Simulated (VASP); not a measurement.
Crystal: ScInTeSe.

```
Sc In Te Se
1.0
     4.14850    0.01212    0.00017
    -4.12751    6.99753    0.13257
     0.00033    0.15153    8.03410
Sc In Te Se
2 2 2 2
Direct
  0.94963 0.01921 0.97540
  0.93853 0.50177 0.99707
  0.02753 0.97731 0.50595
  0.05186 0.49524 0.51524
  0.36175 0.35350 0.25237
  0.29506 0.81375 0.21531
  0.60240 0.17460 0.81710
  0.71889 0.65392 0.83064
```

The cell was built by a generator and needn't be a form met in nature.

| Item | Value |
| --- | --- |
| Program | VASP 6.6.1 |
| Task | relaxation of cell and atoms |
| Functional | PBE |
| Potentials or basis | VASP PAW PBE potentials, release 64 (Sc_sv, In_d, Te, Se) |
| Cutoff | 520 eV |
| k mesh | 6 × 6 × 3 |
| Occupations | gaussian, width 0.15 eV |
| Spin | no spin polarisation |

At the start: pressure 1.8 GPa; volume 29.19 Å³/atom.

How do energy, volume and symmetry change on relaxing?

Over 54 steps the energy falls by 149.7 meV/atom and the volume is 29.42 Å³/atom (+0.8 %); space group P1 (No. 1, to 0.05 Å).

Step by step:
```
step  energy change (eV)  largest force (eV/Å)  pressure (GPa)  volume (Å³)
   1              0.0000                3.8558            1.79       233.54
   3             -0.6469                1.0698           -1.61       243.37
   5             -0.9703                0.5137            1.50       226.71
   7             -1.1157                0.3814           -0.13       234.24
   9             -1.1564                0.1790            0.11       233.61
  11             -1.1668                0.1150           -0.16       235.16
  13             -1.1746                0.1158            0.15       233.88
  15             -1.1804                0.0955            0.11       234.06
  17             -1.1814                0.1172           -0.05       235.02
  19             -1.1831                0.0932            0.07       234.69
  21             -1.1859                0.0617            0.04       234.26
  23             -1.1860                0.0709            0.13       234.16
  25             -1.1878                0.0764           -0.14       235.69
  27             -1.1899                0.0549            0.06       235.13
  29             -1.1900                0.0537            0.06       235.17
  31             -1.1912                0.0548            0.02       235.62
  33             -1.1916                0.0718           -0.02       236.03
  35             -1.1917                0.0838           -0.09       236.18
  37             -1.1930                0.0575            0.02       235.55
  39             -1.1943                0.0339            0.01       235.62
  41             -1.1956                0.0508            0.01       235.36
  43             -1.1959                0.0486            0.07       235.10
  45             -1.1965                0.0534           -0.06       235.79
  47             -1.1966                0.0417           -0.03       235.62
  49             -1.1966                0.0407           -0.05       235.60
  51             -1.1972                0.0423            0.02       235.14
  53             -1.1978                0.0313            0.03       235.13
  54             -1.1978                0.0265           -0.04       235.36
```

Final structure:
```yaml
crystal:
  lattice:
    - [4.09359, 0.00458, -0.02131]
    - [-4.07915, 7.06915, 0.02720]
    - [-0.03860, 0.00139, 8.12802]
  atoms:
    - { symbol: Sc, position: [0.99248, 0.00179, 0.99377] }
    - { symbol: Sc, position: [0.98755, 0.49711, 0.99979] }
    - { symbol: In, position: [0.99167, 0.98849, 0.49960] }
    - { symbol: In, position: [0.00805, 0.50425, 0.50933] }
    - { symbol: Te, position: [0.32411, 0.33001, 0.22696] }
    - { symbol: Te, position: [0.33036, 0.83407, 0.21729] }
    - { symbol: Se, position: [0.65842, 0.16916, 0.82729] }
    - { symbol: Se, position: [0.65302, 0.66441, 0.83504] }
```

Run time: the PBE cell relaxation behind this (8 atoms in its input) took 50 min on 4 MPI ranks of Intel Xeon Platinum 8559C (Emerald Rapids). Command: `mpirun -np 4 vasp_std > vasp.out`. The host was shared, so the time is rough.

Checking the settings:

The output of the VASP run above holds a warning:

```
You have a (more or less) 'small supercell' and for smaller cells
it is recommended to use the reciprocal-space projection scheme!
The real-space optimization is not efficient for small cells and it
is also less accurate ...
Therefore, set LREAL=.FALSE. in the INCAR file.
```

LREAL = Auto evaluates the projectors on a real-space grid. That approximation is meant to save time in large cells, and LREAL = .FALSE. avoids its error.

The run was repeated with this line in the INCAR, all else as before:

```
LREAL = .FALSE.
```

The warning no longer appears.

|  | first run | second run |
| --- | --- | --- |
| relaxed volume per atom (Å³) | 29.42 | 29.43 |

Here the values hardly move, which could only be known by checking.

Both runs used VASP 6.6.1, the later one in a build with local bug fixes. The second took 129 min on one core of an Intel Xeon 6975P-C, on a shared host.
